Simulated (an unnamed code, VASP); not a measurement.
**Mg2Si: VASP beside the unnamed code**

One calculation is typed for both programs; each brings its own data sets. How far apart do they land? The cell is taken from a series of runs on this material, whose earlier steps may have relaxed, scaled, displaced or heated it; both programs get it as it stands.

Calculated with the unnamed code; plane waves, with VASP 6.6.1 beside it; PBE.

**1. The structure**

It takes space group Fm-3m (No. 225, cubic). The conventional cell has a = 6.350 Å, b = 6.350 Å, c = 6.350 Å, α = 90.00°, β = 90.00°, γ = 90.00°. Nearest to Mg lie 4 Si at 2.75 Å. Si has 8 Mg at 2.75 Å nearest. Farther neighbours are not listed.

**2. VASP: dielectric response, PBE**

The response to a field tests empty states and converges slowly with the mesh.

Lines of VASP's logs that name or quote its potential files are left out.

File INCAR:

```
SYSTEM = Mg2Si
PREC = Accurate
ENCUT = 520
EDIFF = 1E-08
NELM = 120
ISMEAR = 0
SIGMA = 0.01
LREAL = .FALSE.
ALGO = Normal
GGA = PE
NBANDS = 10
LORBIT = 11
LWAVE = .FALSE.
LCHARG = .FALSE.
ISIF = 2
LEPSILON = .TRUE.
LASPH = .TRUE.
GGA_COMPAT = .FALSE.
```

File POSCAR:

```
Mg2Si
1.0
    0.0000000000      3.1750000000      3.1750000000
    3.1750000000      0.0000000000      3.1750000000
    3.1750000000      3.1750000000      0.0000000000
Mg Si
2 1
Direct
    0.2500000000      0.2500000000      0.2500000000
    0.7500000000      0.7500000000      0.7500000000
    0.0000000000      0.0000000000      0.0000000000
```

File KPOINTS:

```
Automatic mesh
0
Gamma
6 6 6
0 0 0
```

PAW data sets: Mg and Si (PBE family, release 64).

Run with:

```sh
mpirun -np 1 vasp_std
```

Numbers of over 12 decimals in the logs are rounded to 6 here.

Log:

```text
[banner, memory and clock lines left out]
running    1 mpi-ranks, on    1 nodes
 distrk:  each k-point on    1 cores,    1 groups
 distr:  one band on    1 cores,    1 groups

 POSCAR found type information on POSCAR MgSi
 POSCAR found :  2 types and       3 ions
 LDA part: xc-table for (Slater+PW92), standard interpolation
 POSCAR, INCAR and KPOINTS ok, starting setup
 FFT: planning ... GRIDC
 FFT: planning ... GRID_SOFT
 FFT: planning ... GRID
 WAVECAR not read
 entering main loop
       N       E                     dE             d eps       ncg     rms          rms(c)
DAV:   1     0.642949102051E+01    0.64295E+01   -0.27375E+03   320   0.572E+02
DAV:   2    -0.891350800517E+01   -0.15343E+02   -0.14314E+02   424   0.701E+01
DAV:   3    -0.945566015535E+01   -0.54215E+00   -0.54041E+00   422   0.115E+01
DAV:   4    -0.945934808570E+01   -0.36879E-02   -0.36872E-02   392   0.111E+00
DAV:   5    -0.945938925255E+01   -0.41167E-04   -0.41165E-04   374   0.122E-01    0.352E+00
DAV:   6    -0.896430709812E+01    0.49508E+00   -0.10715E+00   358   0.371E+00    0.194E+00
DAV:   7    -0.889555876721E+01    0.68748E-01   -0.38702E-01   384   0.241E+00    0.928E-01
DAV:   8    -0.889564121607E+01   -0.82449E-04   -0.14032E-02   344   0.664E-01    0.251E-01
DAV:   9    -0.889552888346E+01    0.11233E-03   -0.46747E-04   374   0.110E-01    0.136E-01
DAV:  10    -0.889560984817E+01   -0.80965E-04   -0.20033E-04   350   0.678E-02    0.524E-02
DAV:  11    -0.889560145693E+01    0.83912E-05   -0.16918E-05   368   0.170E-02    0.220E-02
DAV:  12    -0.889560057292E+01    0.88401E-06   -0.10051E-05   346   0.134E-02    0.348E-03
DAV:  13    -0.889560061971E+01   -0.46792E-07   -0.26754E-07   396   0.305E-03    0.268E-03
DAV:  14    -0.889560062403E+01   -0.43150E-08   -0.15987E-08   348   0.670E-04
   1 F= -.88956006E+01 E0= -.88956006E+01  d E =-.551039E-22
 Linear response reoptimize wavefunctions to high precision
DAV:   1    -0.889560064641E+01   -0.22377E-07   -0.13180E-08   356   0.413E-04
DAV:   2    -0.889560064644E+01   -0.29559E-10   -0.32779E-10   192   0.120E-04
 Linear response G [H, r] |phi>, progress :
  Direction:   1
       N       E                     dE             d eps       ncg     rms
RMM:   1    -0.454558362373E+02   -0.45456E+02    0.41439E+01   794   0.402E+01
RMM:   2    -0.379129359989E+02    0.75429E+01   -0.43616E+00   529   0.103E+01
RMM:   3    -0.378831580408E+02    0.29778E-01   -0.17446E-01   525   0.201E+00
RMM:   4    -0.378785444164E+02    0.46136E-02   -0.54282E-03   538   0.337E-01
RMM:   5    -0.378783121012E+02    0.23232E-03   -0.24514E-04   550   0.658E-02
RMM:   6    -0.378783031682E+02    0.89330E-05   -0.11925E-05   549   0.124E-02
RMM:   7    -0.378783025766E+02    0.59162E-06   -0.16352E-06   549   0.267E-03
RMM:   8    -0.378783024963E+02    0.80295E-07   -0.34627E-06   522   0.548E-04
RMM:   9    -0.378783024961E+02    0.21080E-09   -0.12770E-05   450   0.143E-04
RMM:  10    -0.378783023334E+02    0.16269E-06    0.34615E-06   334   0.490E-05
RMM:  11    -0.378783023120E+02    0.21416E-07    0.19215E-06   262   0.365E-05
RMM:  12    -0.378783023119E+02    0.98389E-10   -0.62064E-07   227   0.338E-05
RMM:  13    -0.378783023125E+02   -0.65189E-09   -0.95783E-07   205   0.340E-05
RMM:  14    -0.378783023121E+02    0.45991E-09    0.89785E-07   196   0.337E-05
 Linear response G [H, r] |phi>, progress :
  Direction:   2
       N       E                     dE             d eps       ncg     rms
RMM:   1    -0.494964938976E+02   -0.49496E+02   -0.56153E+01   785   0.379E+01
RMM:   2    -0.381613175709E+02    0.11335E+02   -0.38994E+00   525   0.101E+01
RMM:   3    -0.381476642234E+02    0.13653E-01   -0.17510E-01   526   0.197E+00
RMM:   4    -0.381422790737E+02    0.53851E-02   -0.74434E-03   548   0.358E-01
RMM:   5    -0.381419176034E+02    0.36147E-03   -0.37378E-04   545   0.736E-02
RMM:   6    -0.381419018382E+02    0.15765E-04   -0.18078E-05   550   0.141E-02
RMM:   7    -0.381419008823E+02    0.95594E-06   -0.18209E-06   558   0.313E-03
RMM:   8    -0.381419007890E+02    0.93266E-07   -0.33081E-06   544   0.642E-04
RMM:   9    -0.381419008138E+02   -0.24802E-07   -0.13976E-05   467   0.162E-04
RMM:  10    -0.381419008077E+02    0.61068E-08   -0.94558E-07   352   0.520E-05
RMM:  11    -0.381419008573E+02   -0.49540E-07   -0.10350E-06   272   0.360E-05
RMM:  12    -0.381419008573E+02   -0.51109E-10   -0.57443E-07   241   0.331E-05
RMM:  13    -0.381419008572E+02    0.14948E-09   -0.43279E-07   218   0.331E-05
RMM:  14    -0.381419008572E+02   -0.11589E-10   -0.34151E-07   208   0.331E-05
 Linear response G [H, r] |phi>, progress :
  Direction:   3
       N       E                     dE             d eps       ncg     rms
RMM:   1    -0.404188122248E+02   -0.40419E+02    0.41876E+01   719   0.373E+01
RMM:   2    -0.198004101647E+02    0.20618E+02   -0.37718E+00   516   0.839E+00
RMM:   3    -0.197034971605E+02    0.96913E-01   -0.16383E-01   508   0.172E+00
RMM:   4    -0.196968172754E+02    0.66799E-02   -0.10968E-03   533   0.302E-01
RMM:   5    -0.196969055616E+02   -0.88286E-04    0.47406E-04   532   0.604E-02
RMM:   6    -0.196969544922E+02   -0.48931E-04    0.11084E-04   535   0.115E-02
RMM:   7    -0.196969635747E+02   -0.90825E-05    0.39701E-05   536   0.256E-03
RMM:   8    -0.196969657450E+02   -0.21703E-05    0.93963E-05   513   0.519E-04
[...]
RMM:   5    -0.470472039870E+01   -0.37329E-06   -0.63376E-07   519   0.336E-03
RMM:   6    -0.470472040174E+01   -0.30364E-08   -0.17291E-08   496   0.497E-04
 change of polarisation eV/A/(eV/A) component  1 :     9.409     5.921     1.043
 dielectric tensor                  component  1 :    27.599    16.738     2.949
 Linear response to external field (no local field effect), progress :
  Direction:   2
       N       E                     dE             d eps       ncg     rms          rms(c)
RMM:   1    -0.467878336274E+01   -0.46788E+01   -0.24031E+01   717   0.517E+00
RMM:   2    -0.470706782693E+01   -0.28284E-01   -0.70407E-02   519   0.124E+00
RMM:   3    -0.470855030033E+01   -0.14825E-02   -0.18617E-03   510   0.168E-01
RMM:   4    -0.470856407349E+01   -0.13773E-04   -0.33559E-05   530   0.260E-02
RMM:   5    -0.470856447208E+01   -0.39859E-06   -0.66739E-07   521   0.341E-03
RMM:   6    -0.470856447657E+01   -0.44957E-08   -0.15604E-08   502   0.499E-04
 change of polarisation eV/A/(eV/A) component  2 :     5.921     9.417    -1.047
 dielectric tensor                  component  2 :    16.738    27.621    -2.960
 Linear response to external field (no local field effect), progress :
  Direction:   3
       N       E                     dE             d eps       ncg     rms          rms(c)
RMM:   1    -0.155297070676E+01   -0.15530E+01   -0.75454E+00   673   0.310E+00
RMM:   2    -0.160036494497E+01   -0.47394E-01   -0.16995E-02   514   0.629E-01
RMM:   3    -0.160061833767E+01   -0.25339E-03   -0.37963E-04   511   0.854E-02
RMM:   4    -0.160062207622E+01   -0.37386E-05   -0.70101E-06   520   0.132E-02
RMM:   5    -0.160062214738E+01   -0.71151E-07   -0.15644E-07   494   0.184E-03
RMM:   6    -0.160062214811E+01   -0.73326E-09   -0.60302E-09   457   0.280E-04
 change of polarisation eV/A/(eV/A) component  3 :     1.043    -1.047     3.201
 dielectric tensor                  component  3 :     2.949    -2.960    10.049
 Linear response to external field, progress :
  Direction:   1
       N       E                     dE             d eps       ncg     rms          rms(c)
RMM:   1    -0.363661583038E+01   -0.36366E+01   -0.18556E+01  1302   0.449E+00
RMM:   2    -0.367017699555E+01   -0.33561E-01   -0.52650E-02   957   0.104E+00    0.210E+00
RMM:   3    -0.349397802197E+01    0.17620E+00   -0.15722E-01   949   0.153E+00    0.115E+00
RMM:   4    -0.359456295939E+01   -0.10058E+00   -0.10066E-01   935   0.131E+00    0.392E-01
RMM:   5    -0.368889696040E+01   -0.94334E-01   -0.38293E-03   952   0.370E-01    0.691E-02
RMM:   6    -0.368884452922E+01    0.52431E-04   -0.14568E-04   999   0.512E-02    0.429E-02
RMM:   7    -0.369127073278E+01   -0.24262E-02   -0.46541E-05   959   0.372E-02    0.818E-03
RMM:   8    -0.369129271166E+01   -0.21979E-04   -0.21546E-06  1024   0.418E-03    0.405E-03
RMM:   9    -0.369136862112E+01   -0.75909E-04   -0.31054E-07   976   0.318E-03    0.119E-03
RMM:  10    -0.369138009518E+01   -0.11474E-04    0.59265E-07  1025   0.631E-04    0.578E-05
RMM:  11    -0.369137825250E+01    0.18427E-05    0.14139E-06   944   0.165E-04    0.250E-05
RMM:  12    -0.369138113485E+01   -0.28824E-05   -0.49661E-08   536   0.436E-05    0.151E-05
RMM:  13    -0.369138058630E+01    0.54855E-06   -0.75984E-08   325   0.319E-05    0.721E-06
 change of polarisation eV/A/(eV/A) component  1 :     6.800     4.117     0.967
 dielectric tensor                  component  1 :    20.224    11.638     2.734
 Linear response to external field, progress :
  Direction:   2
       N       E                     dE             d eps       ncg     rms          rms(c)
RMM:   1    -0.363555842590E+01   -0.36356E+01   -0.18545E+01  1310   0.450E+00
RMM:   2    -0.367018935710E+01   -0.34631E-01   -0.52838E-02   957   0.104E+00    0.210E+00
RMM:   3    -0.349397561855E+01    0.17621E+00   -0.15723E-01   949   0.153E+00    0.115E+00
RMM:   4    -0.359455982338E+01   -0.10058E+00   -0.10066E-01   935   0.131E+00    0.392E-01
RMM:   5    -0.368890232414E+01   -0.94343E-01   -0.38288E-03   952   0.370E-01    0.691E-02
RMM:   6    -0.368884472738E+01    0.57597E-04   -0.14528E-04  1001   0.512E-02    0.429E-02
RMM:   7    -0.369127056370E+01   -0.24258E-02   -0.46640E-05   959   0.373E-02    0.821E-03
RMM:   8    -0.369129239231E+01   -0.21829E-04   -0.21908E-06  1025   0.419E-03    0.406E-03
RMM:   9    -0.369136855335E+01   -0.76161E-04   -0.50248E-07   976   0.318E-03    0.119E-03
RMM:  10    -0.369137998183E+01   -0.11428E-04   -0.29306E-07  1024   0.633E-04    0.571E-05
RMM:  11    -0.369137810565E+01    0.18762E-05   -0.77441E-07   955   0.167E-04    0.257E-05
RMM:  12    -0.369138095943E+01   -0.28538E-05   -0.31048E-07   560   0.440E-05    0.151E-05
RMM:  13    -0.369138040762E+01    0.55181E-06   -0.39634E-07   325   0.326E-05    0.729E-06
 change of polarisation eV/A/(eV/A) component  2 :     4.080     6.800    -0.931
 dielectric tensor                  component  2 :    11.533    20.224    -2.632
 Linear response to external field, progress :
  Direction:   3
       N       E                     dE             d eps       ncg     rms          rms(c)
RMM:   1    -0.363307525059E+01   -0.36331E+01   -0.18520E+01  1297   0.444E+00
RMM:   2    -0.367024470814E+01   -0.37169E-01   -0.51280E-02   957   0.101E+00    0.210E+00
RMM:   3    -0.349397155237E+01    0.17627E+00   -0.15725E-01   948   0.153E+00    0.115E+00
RMM:   4    -0.359455103385E+01   -0.10058E+00   -0.10064E-01   934   0.131E+00    0.392E-01
RMM:   5    -0.368887047383E+01   -0.94319E-01   -0.38233E-03   952   0.370E-01    0.691E-02
RMM:   6    -0.368885055931E+01    0.19915E-04   -0.14507E-04  1001   0.511E-02    0.429E-02
RMM:   7    -0.369126951672E+01   -0.24190E-02   -0.46505E-05   959   0.372E-02    0.820E-03
RMM:   8    -0.369129228771E+01   -0.22771E-04   -0.21791E-06  1020   0.417E-03    0.407E-03
RMM:   9    -0.369136858313E+01   -0.76295E-04   -0.44822E-07   974   0.317E-03    0.120E-03
RMM:  10    -0.369137993016E+01   -0.11347E-04   -0.78985E-10  1030   0.634E-04    0.586E-05
RMM:  11    -0.369137810930E+01    0.18209E-05    0.39487E-07   945   0.166E-04    0.247E-05
RMM:  12    -0.369138098335E+01   -0.28740E-05   -0.35296E-07   529   0.438E-05    0.149E-05
RMM:  13    -0.369138042733E+01    0.55602E-06    0.47698E-09   330   0.325E-05    0.723E-06
 change of polarisation eV/A/(eV/A) component  3 :     0.904     2.205     6.800
 dielectric tensor                  component  3 :     2.555     6.234    20.224
 Born effective charges drift removed
```

Parts of OUTCAR (step 2):

```text
ion  position               nearest neighbor table
   1  0.250  0.250  0.250-   3 2.75   3 2.75   3 2.75   3 2.75   2 3.17   2 3.17   2 3.17   2 3.17
                             2 3.17   2 3.17
   2  0.750  0.750  0.750-   3 2.75   3 2.75   3 2.75   3 2.75   1 3.17   1 3.17   1 3.17   1 3.17
                             1 3.17   1 3.17
   3  0.000  0.000  0.000-   2 2.75   2 2.75   2 2.75   1 2.75   1 2.75   1 2.75   2 2.75   1 2.75

  LATTYP: Found a face centered cubic cell.
 ALAT       =     6.3500000000

 Subroutine GETGRP returns: Found 48 space group operations
 (whereof 48 operations were pure point group operations)

The static configuration has the point symmetry O_h .

 Found     16 irreducible k-points:

   k-points           NKPTS =     16   k-points in BZ     NKDIM =     16   number of bands    NBANDS=     10

   dimension x,y,z NGX =    36 NGY =   36 NGZ =   36
   dimension x,y,z NGXF=    72 NGYF=   72 NGZF=   72

   ENCUT  =  520.0 eV  38.22 Ry    6.18 a.u.   8.35  8.35  8.35*2*pi/ulx,y,z

   NELECT =       8.0000    total number of electrons

 k-points in reciprocal lattice and weights: Automatic mesh
   0.00000000  0.00000000  0.00000000       0.005
   0.16666667  0.00000000  0.00000000       0.037
   0.33333333  0.00000000  0.00000000       0.037
   0.50000000  0.00000000  0.00000000       0.019
   0.16666667  0.16666667  0.00000000       0.028
   0.33333333  0.16666667  0.00000000       0.111
   0.50000000  0.16666667  0.00000000       0.111
  -0.33333333  0.16666667  0.00000000       0.111
  -0.16666667  0.16666667  0.00000000       0.056
[...]
-0.33333333  0.33333333  0.16666667       0.111
  -0.33333333  0.50000000  0.16666667       0.056

 average (electrostatic) potential at core
       1 -38.1817       2 -38.1817       3 -84.8846

  Total        0.0935265      0.0935265      0.0935265     -0.0000000      0.0000000     -0.0000000
  in kB        2.3409077      2.3409077      2.3409077     -0.0000000      0.0000000     -0.0000000
  external PRESSURE =       2.3409077 kB  Pullay stress =       0.0000000 kB

  energy-cutoff  :      520.00
  volume of cell :       64.01
      direct lattice vectors                 reciprocal lattice vectors
     0.000000000  3.175000000  3.175000000    -0.157480315  0.157480315  0.157480315
     3.175000000  0.000000000  3.175000000     0.157480315 -0.157480315  0.157480315
     3.175000000  3.175000000  0.000000000     0.157480315  0.157480315 -0.157480315

 POSITION                                       TOTAL-FORCE (eV/Angst)
 -----------------------------------------------------------------------------------
      1.58750      1.58750      1.58750         0.000000      0.000000     -0.000000
      4.76250      4.76250      4.76250         0.000000     -0.000000      0.000000
      0.00000      0.00000      0.00000        -0.000000      0.000000     -0.000000
 -----------------------------------------------------------------------------------
    total drift:                               -0.000000     -0.000000     -0.000000

 MACROSCOPIC STATIC DIELECTRIC TENSOR (including local field effects in DFT)
 ------------------------------------------------------
          20.223577    -0.000000    -0.000000
          -0.000000    20.223577     0.000000
          -0.000000    -0.000000    20.223577
 ------------------------------------------------------

 PIEZOELECTRIC TENSOR (including local field effects)  for field in x, y, z        (C/m^2)
          XX          YY          ZZ          XY          YZ          ZX
  --------------------------------------------------------------------------------
  x     0.00000     0.00000     0.00000     0.00000     0.00000     0.00000
  y     0.00000     0.00000     0.00000     0.00000     0.00000     0.00000
  z     0.00000     0.00000     0.00000     0.00000     0.00000     0.00000

 BORN EFFECTIVE CHARGES (including local field effects) (in |e|, cummulative output)
 ---------------------------------------------------------------------------------
 ion    1
    1     2.04096     0.00000     0.00000
    2     0.00000     2.04096    -0.00000
    3     0.00000    -0.00000     2.04096
 ion    2
    1     2.04096     0.00000    -0.00000
    2     0.00000     2.04096    -0.00000
    3    -0.00000    -0.00000     2.04096
 ion    3
    1    -4.08192    -0.00000     0.00000
    2    -0.00000    -4.08192    -0.00000
    3    -0.00000     0.00000    -4.08192
```

**A fault in the set-up: too coarse a k mesh for the dielectric tensor**

The dielectric tensor of VASP's dielectric run in step 2 comes from a 6×6×6 mesh. It converges far more slowly with the k mesh than the energy does, because the transitions with the least energy weigh most and often lie in a small part of the zone. VASP doesn't warn of that, so only denser meshes can show it.

The rerun has a denser mesh. Changes to INCAR:

```diff
+KPAR = 4
```

KPOINTS:

```
Automatic mesh
0
Gamma
24 24 24
0 0 0
```

KPAR shares the k points among the ranks. The runs of the test:

| run | k mesh | ε∞ xx | Born charge xx of the first Mg (e) | Born charge xx of the first Si (e) |
| --- | --- | --- | --- | --- |
| first run | 6×6×6 | 20.224 | 2.041 | -4.082 |
| the same again | 6×6×6 | 20.224 | 2.041 | -4.082 |
| test | 9×9×9 | 16.339 | 1.878 | -3.756 |
| test | 12×12×12 | 15.499 | 1.851 | -3.702 |
| test | 18×18×18 | 15.274 | 1.845 | -3.691 |
| rerun | 24×24×24 | 15.264 | 1.845 | -3.690 |

The last two rows agree within 0.011 in ε∞ and 0.001 e, so these results are converged in this setting to about that. The first run was on 1 MPI rank of Intel Xeon 6975P-C (Granite Rapids), shared host. The new runs used another build of VASP 6.6.1, on 4 MPI ranks of AMD EPYC (Zen 4) in a virtual machine, shared host.

ε∞ xx goes from 20.224 to 15.264 (-24.5 %), the Born charge xx of the first Mg goes from 2.041 to 1.845 e (-9.6 %) and the Born charge xx of the first Si goes from -4.082 to -3.690 e (-9.6 %). The new values replace the first ones. The other numbers above are still those of the first settings.

(Part 1 of 2 ends here.)

[Lines on the potential files, build, host, timing and source positions are cut from VASP's logs without a mark.]

[Logs are printed without paths, hosts, clocks, repeated set-up lines and the standing remarks that a program may print on its own settings, such as how far it seeks lower states.]

[Hosts, paths, dates, database ids (printed as entryN), source tags and the programs' standing remarks are cut or masked in the printed files.]

[VASP runs that did not converge can be left out without a line of their own.]
